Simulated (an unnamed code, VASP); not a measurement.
# AlP in two plane-wave programs, part 2 of 2

Aim: how closely do two programs agree when they are given the same cell, functional and k mesh? The cell is taken from a series of runs on this material, whose earlier steps may have relaxed, scaled, displaced or heated it; both programs get it as it stands.

VASP 6.6.1 and the unnamed code.

So far: Starting point; VASP: zone-centre phonons, PBE.

## (3) the unnamed code: zone-centre phonons, PBE

Level of this step: the unnamed code beside VASP: Kohn-Sham DFT, plane waves, PBE (unnamed code).

The unnamed code runs on its PAW soft_1 files.

The same cell, functional and mesh now go to the unnamed code, which takes its cutoff from its data sets.

The input, input.yaml:

```yaml
crystal:
  lattice:
    - [3.9391964368, 0.0, 0.0]
    - [-1.9695982184, 3.5820163938, 0.0]
    - [0.0, 0.0, 24.4]
  atoms:
    - { symbol: Al, position: [0.3355375135, 0.671075027, 0.4098360656] }
    - { symbol: P, position: [0.6644624865, 0.328924973, 0.4098360656] }
  periodic: [true, true, false]
kpoints:
  mp_grid: { grid: [9, 9, 1] }
hamiltonian:
  xc: pbe
  pseudopotentials: { kind: paw, paw: { folder: soft_1 } }
scf:
  occupations: { method: fixed }
output:
  eigenvalues: true
phonons:
  method: dfpt
```

Command:

```
> dft run input.yaml --threads 4 --pin off --max-ram 16384MiB --backend cpu --events-out ev --progress --plain --runs-dir out
```

Numbers of over 12 decimals in the logs are rounded to 6 here.

Output:

```text
Warning: crystal.symmetry: narrowed to the stabiliser of the run's FFT grids — unitary ops 4 → 2. A phonons.method: dfpt run fills in the rows of the dynamical matrix that it does not solve by its symmetry operations, which is exact only for operations that map its FFT grids onto themselves: filled in by any other, the frequencies could depend on the order in which like atoms are typed, or, by more than the grids' own error, on where the crystal sits among the grids' points. Excluded: 2 operations. The run can therefore solve more perturbations, solve them on more k-points, or both, and cost more. [rest of the remark cut]
Engine: dft, aarch64-unknown-linux-gnu
Pseudopotentials: kind: paw
Pseudopotential: Al, paw, valence charge 3, recommended cutoff 420 eV (normal), soft_1/Al.paw
Pseudopotential: P, paw, valence charge 5, recommended cutoff 420 eV (normal), soft_1/P.paw
Functional definition: PBE
  parameter kappa = 0.804
  parameter beta = 0.066725
  exchange = pbe_x(kappa = kappa, mu = beta*pi^2/3)
  correlation = pbe_c(beta = beta)
Crystal: 2 atoms, lattice volume = 344.290 Å³
Basis set: ecut = 420 eV, 6749 PW (Γ), exchange–correlation on 60×60×360 points (8 copies of the dense FFT grid, shifted against one another)
Bands: 8, of which v1, the nominal top of the filled ones, is band 4 counted from 1 (3 counted from 0)
Symmetry: 4 space group operations
k-points: 25 of 81 (irreducible under 2 space group operations, time reversal used)
Non-local potential: Al, projectors of the file, l = 0: 2, l = 1: 2, l = 2: 1
Non-local potential: P, projectors of the file, l = 0: 2, l = 1: 2, l = 2: 1
PAW form: soft (Blöchl's): semilocal exchange-correlation on the pseudo side does not see the compensation charge
PAW one-centre angular grid: Al, 110 points (default); XC on 64 Gauss nodes
PAW one-centre angular grid: P, 110 points (default); XC on 64 Gauss nodes
Initial density: superposition of atomic densities (neutral atoms: chi_scale 0, normalization atom)
Initial wavefunctions: pseudopotential atomic-orbital guess
Functional: x = pbe(κ = 0.804, μ = 0.219515), c = pbe(β = 0.066725)
SCF iter   1: F=—  HF=-1293.954169 eV  |F-HF|=—  |Δ(HF+E_count)|=         —  Δρ=1.81e-2  dr2=2.18e0  ethr=3.10e-3  ⟨swp⟩=7.6  Hψ=1913  notcnv=0  defer=48
preconditioner: auto → none  [insulator: Δε(μ)=2.189 eV  Ē_g=9.257 eV  n_scr=10 (ndim 8)  ℏωp=5.7 eV  f_vac=0.747  ε∞_Penn≈1.4]
SCF iter   2: F=—  HF=-1293.366011 eV  |F-HF|=—  |Δ(HF+E_count)|=   5.88e-1  Δρ=7.57e-3  dr2=1.75e-1  ethr=3.10e-3  ⟨swp⟩=4.6  Hψ=741  notcnv=0  defer=45
SCF iter   3: F=—  HF=-1293.328853 eV  |F-HF|=—  |Δ(HF+E_count)|=   3.72e-2  Δρ=3.34e-3  dr2=3.37e-2  ethr=2.19e-3  ⟨swp⟩=2.9  Hψ=348  notcnv=0  defer=45
SCF iter   4: F=—  HF=-1293.325429 eV  |F-HF|=—  |Δ(HF+E_count)|=   3.42e-3  Δρ=1.17e-3  dr2=4.11e-3  ethr=4.21e-4  ⟨swp⟩=2.6  Hψ=305  notcnv=0  defer=47
SCF iter   5: F=—  HF=-1293.325103 eV  |F-HF|=—  |Δ(HF+E_count)|=   3.26e-4  Δρ=1.76e-4  dr2=8.68e-5  ethr=5.13e-5  ⟨swp⟩=2.8  Hψ=354  notcnv=0  defer=50
SCF iter   6: F=—  HF=-1293.325116 eV  |F-HF|=—  |Δ(HF+E_count)|=   1.37e-5  Δρ=3.68e-5  dr2=8.25e-6  ethr=1.09e-6  ⟨swp⟩=2.8  Hψ=394  notcnv=0  defer=50
SCF iter   7: F=—  HF=-1293.325113 eV  |F-HF|=—  |Δ(HF+E_count)|=   3.02e-6  Δρ=5.61e-6  dr2=6.68e-8  ethr=1.03e-7  ⟨swp⟩=2.8  Hψ=308  notcnv=0  defer=50
SCF iter   8: F=—  HF=-1293.325117 eV  |F-HF|=—  |Δ(HF+E_count)|=   3.89e-6  Δρ=5.95e-7  dr2=1.19e-9  ethr=8.35e-10  ⟨swp⟩=3.4  Hψ=385  notcnv=0  defer=45
SCF iter   9: F=—  HF=-1293.325117 eV  |F-HF|=—  |Δ(HF+E_count)|=  5.99e-10  Δρ=1.55e-7  dr2=1.31e-10  ethr=1.25e-12  ⟨swp⟩=20.3  Hψ=2626  notcnv=0
SCF iter  10: F=-1293.325117 eV  HF=-1293.325117 eV  |F-HF|=2.27e-13  |Δ(HF+E_count)|=  1.36e-11  Δρ=1.01e-8  dr2=5.04e-13  ethr=1.25e-12  ⟨swp⟩=8.3  Hψ=985  notcnv=0
SCF 1 converged in 10 iterations: F = -1293.325117 eV  dr2 = 5.04e-13
  greatest PAW one-centre occupation: 0.768 electrons in one spin orbital (limit 2), on the P atom at site 1 (counted from 0), in its partial waves of l = 0
DFPT response loops at Γ: preconditioner auto → none (the input reference at scf.mixing.eps_inf says where Resta's filter doesn't serve); β = 0.50; Broyden in place of MSR1
SCF converged after 10 iterations
Free energy (F): -1293.325117 eV
Harris-Foulkes:  -1293.325117 eV  (|F-HF|=2.27e-13)
Internal energy: -1293.325117 eV  (E = F + TS)
E sigma→0 (E₀):  -1293.325117 eV
Fermi energy:    -5.334512 eV
--- Per-component energies (eV) ---
  E_band       = -75.691879
  E_kinetic    = 87.853351
  E_local      = -2294.362261  (includes V_loc(G=0)·N_el)
  E_nonlocal   = 42.125574
  E_hartree    = 1093.532665
  E_xc         = -108.492846
  E_vxc        = -87.263684  (∫ρ·V_xc dr)
  E_paw        = -1027.513192  (= ΣΔE_a)
  E_vpaw       = -11.110183  (= ΣTr[D̂ρ^β])
  E_aug_tail   = -0.000002  (compensation charges beyond the density's cutoff)
  E_ewald      = 913.531593
  E_smearing   = -0.000000  (= −TS)
  E_closure    = -0.000000  (closes the sum)
  Σ components = -1293.325117   (vs F -1293.325117, Δ=0.00e0)
--- Band table (eV; the first three rows and the last of 25) ---
  k-point 0: bands = ["-15.7191", "-7.0831", "-6.5236", "-6.1799", "-3.6365", "-1.1388 (-1.1389°)", "-0.9006", "-0.8005"]
  k-point 1: bands = ["-15.6243", "-7.2972", "-6.9752", "-6.3048", "-2.9057", "-1.1934 (-1.1934°)", "-0.7832", "-0.4305"]
  k-point 2: bands = ["-15.3575", "-8.6000", "-6.6639", "-6.5799", "-2.3392", "-0.9263 (-0.9263°)", "-0.8359", "-0.0187"]
  k-point 24: bands = ["-14.6915", "-9.8322", "-7.9799", "-5.8413", "-2.0784", "-1.4009", "-0.7673", "0.7742"]
  ° read free of the cell's end (the report's vacuum.weakly_bound_levels)
--- Phonons (Γ-DFPT): 6 representative perturbations + reference, on 25 of 81 k-points (Σ response iterations 19) ---
  ASR residual: 1.237e-5 → 0.000e0 eV/Å²; symmetrization residual: 2.928e-6 eV/Å²
  The last average, over the group as it would stand without the narrowing to the FFT grids, took up to 1.158e-6 eV/Å² of the zone centre's force constants
  ASR residual per site (eV/Å²): 1.24e-5 1.14e-5
  Γ frequencies (cm⁻¹): 0.00 0.00 0.00 98.10 462.66 476.09
  non-analytic LO–TO correction: not included (Born effective charges unavailable; polar crystals: no LO–TO splitting at Γ)
```

Elapsed: 9.6 s, on 4 threads of Arm Neoverse V2, shared host; peak memory 0.78 GiB.

## (4) Differences

Known differences besides the potentials themselves: fixed occupations in the unnamed code, narrow Gaussian smearing in VASP; the unnamed code cuts the interaction across the vacuum, VASP repeats the sheet with a dipole correction (LDIPOL); the cutoff is 420 eV in the unnamed code and 500 eV in VASP. Total energies have different zeros and are not compared.

The two programs side by side:

| quantity | unnamed code | VASP | difference |
| --- | --- | --- | --- |
| frequency 1 of the sorted lists (cm⁻¹) | 0.0 | -142.3 | +142.3 |

That frequency is where the two lists differ most. Here are all the zone-centre modes by rising frequency (cm⁻¹; imaginary ones negative). Three are rigid translations and should lie at zero:

| program | modes |
| --- | --- |
| unnamed code | 0.0, 0.0, 0.0, 98.1, 462.7, 476.1 |
| VASP | -142.3, -0.1, 0.0, 200.0, 461.9, 475.5 |

Not compared: the zone-centre modes one by one (VASP has an acoustic mode far from zero). Where the cell holds vacuum, a pressure given here is an average over it and none of the material.

## (5) Outcome

- difference in frequency 1 of the sorted lists (zone-centre phonons, PBE): 142 cm⁻¹

In words: The difference in frequency 1 of the sorted lists is 142 cm⁻¹ (zone-centre phonons, PBE). What causes the difference of the zone-centre phonons, PBE pair stays open here. How closely two codes agree says nothing of how well the functional describes the real material.

## Going back: the dipole correction in a response run

The run discussed here is shown in an earlier part, not in this one.

The input of VASP's phonon run of AlP at PBE combines linear response (IBRION = 8) with the dipole correction (LDIPOL). VASP doesn't warn of that, but in this version the combination can spoil the modes that move atoms along the normal. The modes show it: a free slab can be moved in any direction at no cost, so three of them must be zero, yet only two lie within 10 cm⁻¹ of zero.

The rerun leaves the dipole correction out. Changes to INCAR:

```diff
-LDIPOL = .TRUE.
-IDIPOL = 3
-DIPOL = 0.5 0.5 0.41
-LVHAR = .TRUE.
-KPAR = 2
+KPAR = 4
```

KPAR shares the k points among the ranks. Before and after:

| run | LDIPOL |
| --- | --- |
| first run | on |
| rerun | off |
| finite displacements | on |

The modes in cm⁻¹, with imaginary ones negative and each column sorted, so that a row need not be the same vibration throughout:

| no. | first run | rerun | finite displacements | unnamed code, unchanged |
| --- | --- | --- | --- | --- |
| 1 | -142.3 | -0.1 | -0.1 | 0.0 |
| 2 | -0.1 | -0.1 | 0.0 | 0.0 |
| 3 | 0.0 | 0.0 | 0.0 | 0.0 |
| 4 | 200.0 | 94.9 | 96.9 | 98.1 |
| 5 | 461.9 | 461.9 | 461.9 | 462.7 |
| 6 | 475.5 | 475.5 | 475.6 | 476.1 |

Finite displacements (IBRION = 6) are an independent check, and do work with the dipole correction. Row by row, the rerun and that check differ by at most 2.1 cm⁻¹. Differences are taken before rounding. The first run was on 2 MPI ranks of Intel Xeon Platinum 8375C at 2.90GHz (Ice Lake), shared host. The new runs used another build of VASP 6.6.1, on 4 MPI ranks of AMD EPYC (Zen 3) in a virtual machine, shared host.

Row by row, the first run and the rerun differ most at no. 1 (-142.3 against -0.1 cm⁻¹) and no. 4 (200.0 against 94.9 cm⁻¹). Row by row, the rerun and the unnamed code differ by at most 3.3 cm⁻¹. These values supersede the first ones. Other numbers and conclusions above still rest on the first settings, and may be off too.

[Lines on the potential files, build, host, timing and source positions are cut from VASP's logs without a mark.]

[Logs are printed without paths, hosts, clocks, repeated set-up lines and the standing remarks that a program may print on its own settings, such as how far it seeks lower states.]

[Hosts, paths, dates, database ids (printed as entryN), source tags and the programs' standing remarks are cut or masked in the printed files.]

[VASP runs that did not converge can be left out without a line of their own.]
